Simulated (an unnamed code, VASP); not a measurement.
## BiB: VASP beside the unnamed code

Aim: how closely do two programs agree when they are given the same cell, functional and k mesh? The cell is invented: As first built, before any earlier steps moved the atoms or strained the cell (in the runner's words): it takes the YAl structure with all of its atoms replaced by other elements, volume scaled by an estimate. It may not be a known or stable phase. The cell is taken from a series of VASP runs on this material, whose earlier steps may have relaxed, scaled or displaced it; both programs get it as it stands. Valence electrons are named where the data sets of a main pair hold unlike numbers.

Method: plane waves, with VASP 6.6.1 beside it; LDA, RPBE and PBE, spin-orbit coupling, in the unnamed code.

## Step 1: Set-up

The structure is cubic, space group Pm-3m (No. 221). The conventional cell has a = 3.361 Å, b = 3.361 Å, c = 3.361 Å, α = 90.00°, β = 90.00°, γ = 90.00°. Nearest to Bi lie 8 B at 2.91 Å. Nearest to B lie 8 Bi at 2.91 Å. As first built, before any earlier steps moved the atoms or strained the cell (in the runner's words): sites of the YAl structure (space group 221) filled with other elements, volume scaled by an estimate. Farther neighbours are not listed.

## Step 2: VASP: band structure, LDA

A single point takes one fixed geometry, so differences don't come from the geometry; what else differs is listed under the comparison.

Lines of VASP's logs that name or quote its potential files are left out.

Input file INCAR:

```
SYSTEM = BiB
PREC = Accurate
ENCUT = 420
EDIFF = 1E-06
NELM = 100
ISMEAR = 0
SIGMA = 0.02
LREAL = .FALSE.
ALGO = Normal
GGA = CA
LORBIT = 11
LWAVE = .FALSE.
LCHARG = .FALSE.
KPAR = 4
```

Input file POSCAR:

```
BiB
1.0
    3.3609170277      0.0000000000      0.0000000000
    0.0000000000      3.3609170277      0.0000000000
    0.0000000000      0.0000000000      3.3609170277
Bi B
1 1
Direct
    0.5000000000      0.5000000000      0.5000000000
    0.0000000000      0.0000000000      0.0000000000
```

Input file KPOINTS:

```
Automatic mesh
0
Gamma
4 4 4
0 0 0
```

Input file KPOINTS_OPT:

```
Line mode
16
Line-mode
Reciprocal
  0.00000000   0.00000000   0.00000000 GAMMA
  0.00000000   0.50000000   0.00000000 X

  0.00000000   0.50000000   0.00000000 X
  0.50000000   0.50000000   0.00000000 M

  0.50000000   0.50000000   0.00000000 M
  0.00000000   0.00000000   0.00000000 GAMMA

  0.00000000   0.00000000   0.00000000 GAMMA
  0.50000000   0.50000000   0.50000000 R

  0.50000000   0.50000000   0.50000000 R
  0.00000000   0.50000000   0.00000000 X

  0.50000000   0.50000000   0.00000000 M
  0.50000000   0.50000000   0.50000000 R
```

PAW data sets: Bi_d and B (PBE family, release 64).

Launch:

```console
$ mpirun -np 4 vasp_std
```

Numbers of over 12 decimals in the logs are rounded to 6 here.

Output:

```text
[banner, memory and clock lines left out]
running    4 mpi-ranks, on    1 nodes
 distrk:  each k-point on    1 cores,    4 groups
 distr:  one band on    1 cores,    1 groups

 POSCAR found type information on POSCAR BiB
 POSCAR found :  2 types and       2 ions
|                                                                             |
|               ----> ADVICE to this user running VASP <----                  |
|                                                                             |
|     You enforced a specific xc type in the INCAR file but a different       |
|     [... a line on the potential file left out ...]
|     I HOPE YOU KNOW WHAT YOU ARE DOING!                                     |
|                                                                             |

 LDA part: xc-table for (Slater(with rela. corr.)+CA(PZ))
 , standard interpolation
 POSCAR, INCAR and KPOINTS ok, starting setup
 FFT: planning ... GRIDC
 FFT: planning ... GRID_SOFT
 FFT: planning ... GRID
 WAVECAR not read
 entering main loop
       N       E                     dE             d eps       ncg     rms          rms(c)
DAV:   1     0.113863960963E+03    0.11386E+03   -0.91517E+03   260   0.145E+03
DAV:   2    -0.132731902050E+01   -0.11519E+03   -0.11294E+03   280   0.334E+02
DAV:   3    -0.864156211041E+01   -0.73142E+01   -0.71803E+01   310   0.874E+01
[... 6 lines left out ...]
DAV:  10    -0.864744802358E+01    0.10688E-04   -0.45915E-04   290   0.129E-01    0.202E-02
DAV:  11    -0.864742094803E+01    0.27076E-04   -0.96352E-05   318   0.793E-02    0.269E-03
DAV:  12    -0.864742148604E+01   -0.53801E-06   -0.61571E-06   272   0.162E-02
|                                                                             |
|           W    W    AA    RRRRR   N    N  II  N    N   GGGG   !!!           |
|           W    W   A  A   R    R  NN   N  II  NN   N  G    G  !!!           |
|           W    W  A    A  R    R  N N  N  II  N N  N  G       !!!           |
|           W WW W  AAAAAA  RRRRR   N  N N  II  N  N N  G  GGG   !            |
|           WW  WW  A    A  R   R   N   NN  II  N   NN  G    G                |
|           W    W  A    A  R    R  N    N  II  N    N   GGGG   !!!           |
|                                                                             |
|     Your highest band is occupied at some k-points! Unless you are          |
|     performing a calculation for an insulator or semiconductor, without     |
|     unoccupied bands, you have included TOO FEW BANDS!! Please increase     |
|     the parameter NBANDS in file INCAR to ensure that the highest band      |
|     is unoccupied at all k-points. It is always recommended to include      |
|     a few unoccupied bands to accelerate the convergence of                 |
|     molecular-dynamics runs (even for insulators or semiconductors),        |
|     since the presence of unoccupied bands improves wavefunction            |
|     prediction and helps to suppress 'band-crossings'.                      |
|                                                                             |

   1 F= -.86474215E+01 E0= -.86470150E+01  d E =-.813064E-03
 Start KPOINTS_OPT (optional k-point list driver)
k-point batch [1-10\96]
       N       E                     dE             ncg
DAV:   1     0.142521181590E+02   -0.64580E+03      260
DAV:   2    -0.121144556216E+04   -0.12257E+04      285
DAV:   3    -0.127584611374E+04   -0.64401E+02      305
DAV:   4    -0.127716902792E+04   -0.13229E+01      325
DAV:   5    -0.127722280419E+04   -0.53776E-01      337
DAV:   6    -0.127722533002E+04   -0.25258E-02      378
DAV:   7    -0.127722534798E+04   -0.17962E-04      357
DAV:   8    -0.127722534827E+04   -0.28890E-06      245
[...]
k-point batch [91-96\96]
       N       E                     dE             ncg
DAV:   1     0.266319833123E+04   -0.44915E+04      156
DAV:   2     0.196670015953E+04   -0.69650E+03      176
DAV:   3     0.192560577437E+04   -0.41094E+02      156
DAV:   4     0.192446957344E+04   -0.11362E+01      204
DAV:   5     0.192445778876E+04   -0.11785E-01      181
DAV:   6     0.192445752051E+04   -0.26825E-03      209
DAV:   7     0.192445751877E+04   -0.17403E-05      173
DAV:   8     0.192445751875E+04   -0.28426E-07       78
```

Parts of OUTCAR (step 2):

```text
ion  position               nearest neighbor table
   1  0.500  0.500  0.500-   2 2.91   2 2.91   2 2.91   2 2.91   2 2.91   2 2.91   2 2.91   2 2.91

  LATTYP: Found a simple cubic cell.
 ALAT       =     3.3609170277

 Subroutine GETGRP returns: Found 48 space group operations
 (whereof 48 operations were pure point group operations)

The static configuration has the point symmetry O_h .

 Found     10 irreducible k-points:

   k-points           NKPTS =     10   k-points in BZ     NKDIM =     10   number of bands    NBANDS=     13

   dimension x,y,z NGX =    24 NGY =   24 NGZ =   24
   dimension x,y,z NGXF=    48 NGYF=   48 NGZF=   48

   ENCUT  =  420.0 eV  30.87 Ry    5.56 a.u.   5.62  5.62  5.62*2*pi/ulx,y,z

   NELECT =      18.0000    total number of electrons

 k-points in reciprocal lattice and weights: Automatic mesh
   0.00000000  0.00000000  0.00000000       0.016
   0.25000000  0.00000000  0.00000000       0.094
   0.50000000  0.00000000  0.00000000       0.047
   0.25000000  0.25000000  0.00000000       0.188
   0.50000000  0.25000000  0.00000000       0.188
   0.50000000  0.50000000  0.00000000       0.047
   0.25000000  0.25000000  0.25000000       0.125
   0.50000000  0.25000000  0.25000000       0.188
   0.50000000  0.50000000  0.25000000       0.094
   0.50000000  0.50000000  0.50000000       0.016

 average (electrostatic) potential at core
       1-103.1751       2 -26.2774

 E-fermi :   7.7769

 k-point     1 :       0.0000    0.0000    0.0000
  band No.  band energies     occupation
    ...
      6      -6.4018      2.00000
      7       5.1529      2.00000
      8       6.9388      2.00000
      9       6.9388      2.00000
     10       6.9388      2.00000
     11      13.4477      0.00000
     12      13.4477      0.00000
     13      15.1982      0.00000

 k-point     2 :       0.2500    0.0000    0.0000
  band No.  band energies     occupation
    ...
      3     -15.1496      2.00000
      4     -15.1496      2.00000
      5     -15.1123      2.00000
      6      -5.6478      2.00000
      7       2.0182      2.00000
      8       7.7964      0.16667
      9       7.7964      0.16667
     10       7.8839      0.00000
     11      12.5828      0.00000
     12      13.5482      0.00000
    ...

 k-point     3 :       0.5000    0.0000    0.0000
  band No.  band energies     occupation
    ...
      3     -15.1837      2.00000
      4     -15.1629      2.00000
      5     -15.1092      2.00000
      6      -4.3180      2.00000
      7      -0.7328      2.00000
      8       9.4718      0.00000
      9       9.6135      0.00000
     10       9.6135      0.00000
     11       9.9790      0.00000
     12      10.9881      0.00000
    ...

  Total       -1.6670207     -1.6670207     -1.6670207     -0.0000000     -0.0000000      0.0000000
  in kB      -70.3522837    -70.3522837    -70.3522837     -0.0000000     -0.0000000      0.0000000
  external PRESSURE =     -70.3522837 kB  Pullay stress =       0.0000000 kB

  energy-cutoff  :      420.00
  volume of cell :       37.96
      direct lattice vectors                 reciprocal lattice vectors
     3.360917028  0.000000000  0.000000000     0.297537842  0.000000000  0.000000000
     0.000000000  3.360917028  0.000000000     0.000000000  0.297537842  0.000000000
     0.000000000  0.000000000  3.360917028     0.000000000  0.000000000  0.297537842

 POSITION                                       TOTAL-FORCE (eV/Angst)
 -----------------------------------------------------------------------------------
      1.68046      1.68046      1.68046         0.000000      0.000000      0.000000
      0.00000      0.00000      0.00000         0.000000      0.000000      0.000000
 -----------------------------------------------------------------------------------
    total drift:                                0.000000     -0.000000     -0.000000

  FREE ENERGIE OF THE ION-ELECTRON SYSTEM (eV)
  ---------------------------------------------------
  free  energy   TOTEN  =        -8.6474214860 eV

  energy  without entropy=       -8.6466084221  energy(sigma->0) =       -8.64701495

 total charge
# of ion       s       p       d       tot
------------------------------------------
    1        1.546   1.216   9.979  12.740
    2        0.791   0.642   0.000   1.433
--------------------------------------------------
tot          2.337   1.857   9.979  14.173

[... 3 further parts left out ...]
```

The k-mesh is coarse for a metal. Spin-orbit coupling is off here; with elements this heavy it splits and shifts levels by tenths of an eV or more. The PAW data sets were made with PBE, though LDA sets exist; pressures can shift by 1 GPa and more with it. At this level the cell is under a tension of 7.0 GPa, so at these settings it is away from equilibrium.

## Step 3: unnamed code: band structure, LDA

The unnamed code runs on its default PAW (the set named soft_2) files.

The same cell, functional (in two slightly different forms), mesh and smearing now go to the unnamed code, which takes its cutoff from its data sets.

Input file input.yaml:

```yaml
crystal:
  lattice:
    - [3.3609170277, 0.0, 0.0]
    - [0.0, 3.3609170277, 0.0]
    - [0.0, 0.0, 3.3609170277]
  atoms:
    - { symbol: Bi, position: [0.5, 0.5, 0.5] }
    - { symbol: B, position: [0.0, 0.0, 0.0] }
hamiltonian:
  xc: lda
  pseudopotentials: { kind: paw }
kpoints:
  mp_grid: { grid: [4, 4, 4] }
  band_path:
    path:
      - [0.0, 0.0, 0.0]
      - [0.0, 0.1, 0.0]
      - [0.0, 0.2, 0.0]
      - [0.0, 0.3, 0.0]
      - [0.0, 0.43333, 0.0]
      - [0.0, 0.5, 0.0]
      - [0.1, 0.5, 0.0]
      - [0.2, 0.5, 0.0]
      - [0.33333, 0.5, 0.0]
      - [0.43333, 0.5, 0.0]
      - [0.5, 0.5, 0.0]
      - [0.36667, 0.36667, 0.0]
      - [0.26667, 0.26667, 0.0]
      - [0.16667, 0.16667, 0.0]
      - [0.06667, 0.06667, 0.0]
      - [0.03333, 0.03333, 0.03333]
      - [0.13333, 0.13333, 0.13333]
      - [0.23333, 0.23333, 0.23333]
      - [0.33333, 0.33333, 0.33333]
      - [0.46667, 0.46667, 0.46667]
      - [0.46667, 0.5, 0.46667]
      - [0.36667, 0.5, 0.36667]
      - [0.23333, 0.5, 0.23333]
      - [0.13333, 0.5, 0.13333]
      - [0.03333, 0.5, 0.03333]
      - [0.5, 0.5, 0.03333]
      - [0.5, 0.5, 0.16667]
      - [0.5, 0.5, 0.26667]
      - [0.5, 0.5, 0.36667]
      - [0.5, 0.5, 0.5]
    npoints: 1
scf:
  occupations: { method: gaussian, width: 0.02 }
  n_extra_bands: 7
output:
  forces: true
  stress: true
  eigenvalues: true
```

Launch:

```console
$ dft run input.yaml --threads 2 --pin off --max-ram 4608MiB --backend cpu --events-out ev --progress --plain --runs-dir out
```

Output:

```text
scf.n_extra_bands = 7 over 9 filled bands (N_el = 18.0): the run solves 16 bands
Engine: dft, aarch64-unknown-linux-gnu
Pseudopotentials: kind: paw
Pseudopotential: Bi, paw, valence charge 15, recommended cutoff 420 eV (normal), Bi.paw
Pseudopotential: B, paw, valence charge 3, recommended cutoff 420 eV (normal), B.paw
Functional definition: SPW92
  exchange = slater_x
  correlation = pw_c
Crystal: 2 atoms, lattice volume = 37.964 Å³
Basis set: ecut = 420 eV, 739 PW (Γ)
Bands: 16, of which v1, the nominal top of the filled ones, is band 9 counted from 1 (8 counted from 0)
Symmetry: 48 space group operations
Space group: Pm-3m (ITA 221), of the structure as read, at distance tolerance 3.4e-5 Å
k-points: 10 of 64
Non-local potential: Bi, projectors of the file, l = 0: 2, l = 1: 2, l = 2: 2, l = 3: 2
Non-local potential: B, projectors of the file, l = 0: 2, l = 1: 2, l = 2: 1
PAW form: soft (Blöchl's): semilocal exchange-correlation on the pseudo side does not see the compensation charge
PAW frozen core: Bi, regenerated for the run's functional, and the local potential with it (the file was generated under x = pbe(κ = 0.804, μ = 0.219515), c = pbe(β = 0.066725))
PAW frozen core: B, regenerated for the run's functional, and the local potential with it (the file was generated under x = pbe(κ = 0.804, μ = 0.219515), c = pbe(β = 0.066725))
PAW one-centre angular grid: Bi, 590 points (default); XC on 64 Gauss nodes
PAW one-centre angular grid: B, 110 points (default); XC on 64 Gauss nodes
Initial density: superposition of atomic densities (neutral atoms: chi_scale 0, normalization atom), corrected by the library's trained network
Initial wavefunctions: pseudopotential atomic-orbital guess
Functional: x = slater, c = lda
SCF iter   1: F=—  HF=-12232.334283 eV  |F-HF|=—  |Δ(HF+E_count)|=         —  Δρ=6.99e-3  dr2=3.56e-2  ethr=1.77e-3  ⟨swp⟩=5.7  Hψ=825  notcnv=0  defer=1
preconditioner: auto → none  [insulator: Δε(μ)=0.100 eV  Ē_g=22.067 eV  σ=0.020 eV  W_gap=0.92  n_scr=6 (ndim 8)  ℏωp=25.6 eV  f_vac=0.000  D(μ)=4.07/eV (n_scr^D=56)  ε∞_Penn≈2.3]
SCF iter   2: F=—  HF=-12232.323161 eV  |F-HF|=—  |Δ(HF+E_count)|=   1.11e-2  Δρ=2.28e-3  dr2=2.22e-3  ethr=1.98e-4  ⟨swp⟩=2.1  Hψ=287  notcnv=0  defer=20
SCF iter   3: F=—  HF=-12232.322360 eV  |F-HF|=—  |Δ(HF+E_count)|=   8.01e-4  Δρ=8.16e-4  dr2=1.68e-4  ethr=1.23e-5  ⟨swp⟩=2.8  Hψ=273  notcnv=0  defer=20
SCF iter   4: F=—  HF=-12232.322329 eV  |F-HF|=—  |Δ(HF+E_count)|=   3.11e-5  Δρ=2.11e-4  dr2=8.99e-6  ethr=9.33e-7  ⟨swp⟩=1.1  Hψ=143  notcnv=0  defer=20
SCF iter   5: F=—  HF=-12232.322358 eV  |F-HF|=—  |Δ(HF+E_count)|=   2.92e-5  Δρ=1.56e-5  dr2=4.63e-8  ethr=5.00e-8  ⟨swp⟩=1.1  Hψ=147  notcnv=0  defer=20
SCF iter   6: F=-12232.322358 eV  HF=-12232.322358 eV  |F-HF|=1.05e-9  |Δ(HF+E_count)|=   3.99e-8  Δρ=2.74e-6  dr2=1.45e-9  ethr=2.57e-10  ⟨swp⟩=7.6  Hψ=867  notcnv=0
SCF 1 converged in 6 iterations: F = -12232.322358 eV  dr2 = 1.45e-9
  greatest PAW one-centre occupation: 0.989 electrons in one spin orbital (limit 2), on the Bi atom at site 0 (counted from 0), in its partial waves of l = 2
NSCF: frozen V_eff on 30 k-points
SCF converged after 6 iterations
Free energy (F): -12232.322358 eV
Harris-Foulkes:  -12232.322358 eV  (|F-HF|=1.05e-9)
Internal energy: -12232.321545 eV  (E = F + TS)
E sigma→0 (E₀):  -12232.321952 eV
Entropy (-TS):   -0.000813 eV (-0.407 meV/atom)
Fermi energy:    11.485595 eV
--- Per-component energies (eV) ---
  E_band       = -68.311419
  E_kinetic    = 340.264497
  E_local      = -1424.301483  (includes V_loc(G=0)·N_el)
  E_nonlocal   = 579.990918
  E_hartree    = 453.679454
  E_xc         = -179.594371
  E_vxc        = -178.978773  (∫ρ·V_xc dr)
  E_paw        = -10425.509109  (= ΣΔE_a)
  E_vpaw       = -292.643718  (= ΣTr[D̂ρ^β])
  E_aug_tail   = -0.000506  (compensation charges beyond the density's cutoff)
  E_ewald      = -1576.891895
  E_core_change = 0.040949  (= ΣΔE_core)
  E_smearing   = -0.000813  (= −TS)
  E_closure    = -0.000000  (closes the sum)
  Σ components = -12232.322358   (vs F -12232.322358, Δ=0.00e0)
--- Forces (eV/Å), atoms counted from 1 ---
  atom   1  Bi     0.00000000    -0.00000000     0.00000000
  atom   2  B     -0.00000000     0.00000000     0.00000000
  max |Σ_I F_I| component: 3.71e-29 eV/Å
--- Stress (GPa, compression-positive) ---
       -7.298805       0.000000       0.000000
        0.000000      -7.298805      -0.000000
        0.000000      -0.000000      -7.298805
  P = ⅓ Tr σ = -7.2988 GPa (-72.988 kbar)
--- Band table (eV; the first three rows and the last of 10) ---
  k-point 0: bands = [... 5 lower, -2.7089, 8.8240, 10.6489, 10.6489, 10.6489, 17.1667, 17.1667, 18.8829, ... 3 higher]
  k-point 1: bands = [... 5 lower, -1.9580, 5.7166, 11.5052, 11.5052, 11.5745, 16.2740, 17.2400, 17.2400, ... 3 higher]
  k-point 2: bands = [... 5 lower, -0.6400, 2.9823, 13.1578, 13.3229, 13.3229, 13.6719, 14.6832, 14.6832, ... 3 higher]
  k-point 9: bands = [... 5 lower, 2.8690, 7.4173, 9.1272, 9.1272, 9.1272, 10.2241, 10.2241, 10.2241, ... 3 higher]
```

Run time: 2 s. Hardware: 2 threads of Arm Neoverse V2, shared host; peak memory 0.25 GiB; 1.1 s of CPU time.

## Step 4: Side by side

Known differences besides the potentials themselves: the two LDA forms differ slightly; the unnamed code makes its cores anew for this functional, VASP keeps those of its PBE data sets; VASP's log shows a relativistic correction to its local exchange, the unnamed code's none. Total energies have different zeros and are not compared.

Both answers:

```tsv
quantity	unnamed code	VASP	difference
pressure (GPa)	-7.30	-7.04	-0.26
pressure without the unnamed code's Pulay correction (GPa)	-7.37	-7.04	-0.33
```

Levels from 3 eV below to 2 eV above the Fermi level differ by 9 meV r.m.s. and 38 meV at most; each VASP level is matched to the nearest of the unnamed code, which flatters the figure a little. The unnamed code's pressure holds a Pulay correction of 0.07 GPa; VASP's holds none.

## Rerun: too few bands

The log of VASP's band run in step 2 has this warning:

```text
 -----------------------------------------------------------------------------
|                                                                             |
|           W    W    AA    RRRRR   N    N  II  N    N   GGGG   !!!           |
|           W    W   A  A   R    R  NN   N  II  NN   N  G    G  !!!           |
|           W    W  A    A  R    R  N N  N  II  N N  N  G       !!!           |
|           W WW W  AAAAAA  RRRRR   N  N N  II  N  N N  G  GGG   !            |
|           WW  WW  A    A  R   R   N   NN  II  N   NN  G    G                |
|           W    W  A    A  R    R  N    N  II  N    N   GGGG   !!!           |
|                                                                             |
|     Your highest band is occupied at some k-points! Unless you are          |
|     performing a calculation for an insulator or semiconductor, without     |
|     unoccupied bands, you have included TOO FEW BANDS!! Please increase     |
|     the parameter NBANDS in file INCAR to ensure that the highest band      |
|     is unoccupied at all k-points. It is always recommended to include      |
|     a few unoccupied bands to accelerate the convergence of                 |
|     molecular-dynamics runs (even for insulators or semiconductors),        |
|     since the presence of unoccupied bands improves wavefunction            |
|     prediction and helps to suppress 'band-crossings'.                      |
|                                                                             |
 -----------------------------------------------------------------------------
```

With 13 bands, the top one holds electrons at some k points. With no empty band above it, the run can't tell whether further states should hold some too. If they should, the Fermi level and all that follows from it are off.

The rerun has more bands. Changes to INCAR:

```diff
+NBANDS = 32
```

Started by `mpirun -np 4 vasp_std`, it ends with:

```text
DAV:  10    -0.864742698964E+01    0.56298E-05   -0.61456E-05   808   0.406E-02    0.101E-02
DAV:  11    -0.864742157049E+01    0.54192E-05   -0.16945E-05   800   0.152E-02    0.292E-03
DAV:  12    -0.864742135231E+01    0.21818E-06   -0.56641E-07   664   0.275E-03
   1 F= -.86474214E+01 E0= -.86470148E+01  d E =-.813064E-03
```

The runs side by side:

| run | bands | energy (eV) | Fermi energy (eV) | pressure (GPa) |
| --- | --- | --- | --- | --- |
| first run | 13 | -8.6470 | 7.777 | -7.04 |
| the same again | 13 | -8.6470 | 7.777 | -7.04 |
| test | 24 | -8.6470 | 7.777 | -7.04 |
| rerun | 32 | -8.6470 | 7.777 | -7.03 |

The last step of the series changes these results by at most 0.001 eV and 0.02 GPa, which is about how well the rerun is converged in this setting. The warning on the bands is gone from the rerun's log. The first run was on 4 MPI ranks of Intel Xeon Platinum 8375C at 2.90GHz (Ice Lake), shared host. The new runs used another build of VASP 6.6.1, on 4 MPI ranks of AMD EPYC (Zen 4) in a virtual machine, shared host.

The tabulated results hardly change.

Beside the unnamed code, whose run is unchanged (differences are the unnamed code less VASP):

| quantity | unnamed code | VASP, first | VASP, rerun | difference, first | difference, rerun |
| --- | --- | --- | --- | --- | --- |
| pressure (GPa) | -7.30 | -7.04 | -7.03 | -0.26 | -0.27 |

(Continued in part 2 of 2.)

[Lines on the potential files, build, host, timing and source positions are cut from VASP's logs without a mark.]

[Logs are printed without paths, hosts, clocks, repeated set-up lines and the standing remarks that a program may print on its own settings, such as how far it seeks lower states.]

[Hosts, paths, dates, database ids (printed as entryN), source tags and the programs' standing remarks are cut or masked in the printed files.]

[VASP runs that did not converge can be left out without a line of their own.]
